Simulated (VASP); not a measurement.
A run of VASP 6.6.1 is set up as follows.

The input INCAR:

```
SYSTEM = TaN
PREC = Accurate
ENCUT = 520
EDIFF = 1E-8
ISMEAR = -1
SIGMA = 0.15
LREAL = .FALSE.
LASPH = .TRUE.
NELM = 60
ALGO = Normal
ISIF = 2
LWAVE = .FALSE.
LCHARG = .FALSE.
GGA = PS
IBRION = 8
NSW = 1
```

Contents of KPOINTS:

```
regular mesh
0
G
  16 16 16
  0 0 0
```

POSCAR

```
TaN
1.0
    0.0000000000      2.1365329390      2.1365329390
    2.1365329390      0.0000000000      2.1365329390
    2.1365329390      2.1365329390      0.0000000000
Ta N
1 1
Direct
    0.5000000000      0.5000000000      0.5000000000
    0.0000000000      0.0000000000      0.0000000000
```

Potentials or basis: VASP PAW PBE potentials, release 64 (Ta_pv, N).

Launch:

```sh
$ cat potpaw_PBE.64/Ta_pv/POTCAR potpaw_PBE.64/N/POTCAR > POTCAR
$ mpirun -np 1 vasp_std > vasp.out
```

What does it give for the highest phonon frequency at Γ, LO-TO splitting left out?

505 cm⁻¹.

Phonon frequencies in cm⁻¹ (negative: imaginary):
```csv
q point,frequencies
"(0.000, 0.000, 0.000)",0 0 0 505 505 505
```

Caveat: the cell wasn't relaxed at this level first, which shifts response properties.

Run time: the PBEsol phonon run behind this took 1.8 min on one MPI rank of Intel Xeon Platinum 8559C (Emerald Rapids). The host was shared with other jobs.

A closer look at the VASP input:

There is a warning in the output of the VASP run above:

```
Your highest band is occupied at some k-points! Unless you are
performing a calculation for an insulator or semiconductor, without
unoccupied bands, you have included TOO FEW BANDS!! Please increase
the parameter NBANDS in file INCAR to ensure that the highest band
is unoccupied at all k-points. It is always recommended to include
a few unoccupied bands to accelerate the convergence of
molecular-dynamics runs (even for insulators or semiconductors),
since the presence of unoccupied bands improves wavefunction
prediction and helps to suppress 'band-crossings'.
```

With 12 bands the highest one wasn't always empty. A run without an empty band can't tell whether further states should be occupied, and if they should, its results are off.

So the calculation was run again with this line in the INCAR, and nothing else changed:

```
NBANDS = 18
```

The warning no longer appears.

|  | first run | second run |
| --- | --- | --- |
| highest mode of the calculated cell (cm⁻¹) | 505 | 505 |

Here the values hardly move, which could only be known by checking.

Both runs used VASP 6.6.1, the later one in a build with local bug fixes. The second took 164 s on one core of an Intel Xeon 6975P-C, on a shared host.
